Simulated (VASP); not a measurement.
Runs of VASP 6.6.1 on Fe. The structure is that of space group P6_3/mmc (No. 194), or close to it. The cells are those of the table. This isn't the form of Fe at room conditions, which is bcc.

| task | cell | k mesh | cutoff (eV) | gap on the mesh (eV) | pressure (GPa) |
| --- | --- | --- | --- | --- | --- |
| relaxation of cell and atoms | relaxed from a = 2.554, b = 2.554, c = 8.341 Å, angles 90.0, 90.0, 120.0°, 4 atoms | 14 × 14 × 4 | 600 | - | 0.0 |
| single point | a = 2.485, b = 2.485, c = 7.988 Å, angles 90.0, 90.0, 120.0°, 4 atoms | 19 × 19 × 6 | 520 | none | (a) |
| single point | a = 2.381, b = 2.381, c = 7.655 Å, angles 90.0, 90.0, 120.0°, 4 atoms | 16 × 16 × 5 | 520 | none | 43.4 |
| single point | a = 2.451, b = 2.451, c = 7.880 Å, angles 90.0, 90.0, 120.0°, 4 atoms | 16 × 16 × 5 | 520 | none | 11.4 |
| single point | a = 2.549, b = 2.549, c = 8.195 Å, angles 90.0, 90.0, 120.0°, 4 atoms | 16 × 16 × 5 | 520 | none | -16.0 |

Alike in all rows: level BLYP; potentials or basis VASP PAW PBE potentials, release 64 (Fe); no spin polarisation; smearing fermi-dirac 0.1 eV.

Problem. Estimate the missing entries.

Solution. (a) 0.1.

Caveats: the PAW data sets were made with another functional, which shifts forces and pressure a little; the run has no spin polarisation; the cell stands under pressure (at least some runs); the highest band isn't always empty, so the run may have too few bands (at least some runs); the cell stands under tension (at least some runs).

A gap of «none» marks levels without a gap at the run's occupations.

Wall times with 4 atoms in the input: BLYP single point (4 runs), 2 to 3.7 min each; BLYP cell relaxation, 16 min. They ran on one MPI rank of Intel Xeon 8259CL. Launch command: `mpirun -np 1 vasp_std > vasp.out`. The times give a sense of scale, and aren't a controlled comparison. The hosts were shared, so the times are rough.

A second look at the settings:

The output of one of the VASP runs behind these results (Fe, BLYP, 14×14×4 mesh) holds a warning:

```
Your highest band is occupied at some k-points! Unless you are
performing a calculation for an insulator or semiconductor, without
unoccupied bands, you have included TOO FEW BANDS!! Please increase
the parameter NBANDS in file INCAR to ensure that the highest band
is unoccupied at all k-points. It is always recommended to include
a few unoccupied bands to accelerate the convergence of
molecular-dynamics runs (even for insulators or semiconductors),
since the presence of unoccupied bands improves wavefunction
prediction and helps to suppress 'band-crossings'.
```

With 20 bands the highest one wasn't always empty. A run without an empty band can't tell whether further states should be occupied, and if they should, its results are off.

So the calculation was run again with this line in the INCAR, and nothing else changed:

```
NBANDS = 28
```

The warning no longer appears.

|  | first run | second run |
| --- | --- | --- |
| relaxed length of the first cell vector (Å) | 2.485 | 2.485 |

Here the values hardly move, which could only be known by checking.

Both runs used VASP 6.6.1, the later one in a build with local bug fixes. The second took 5.6 min on one core of an Intel Xeon 6975P-C, on a shared host.
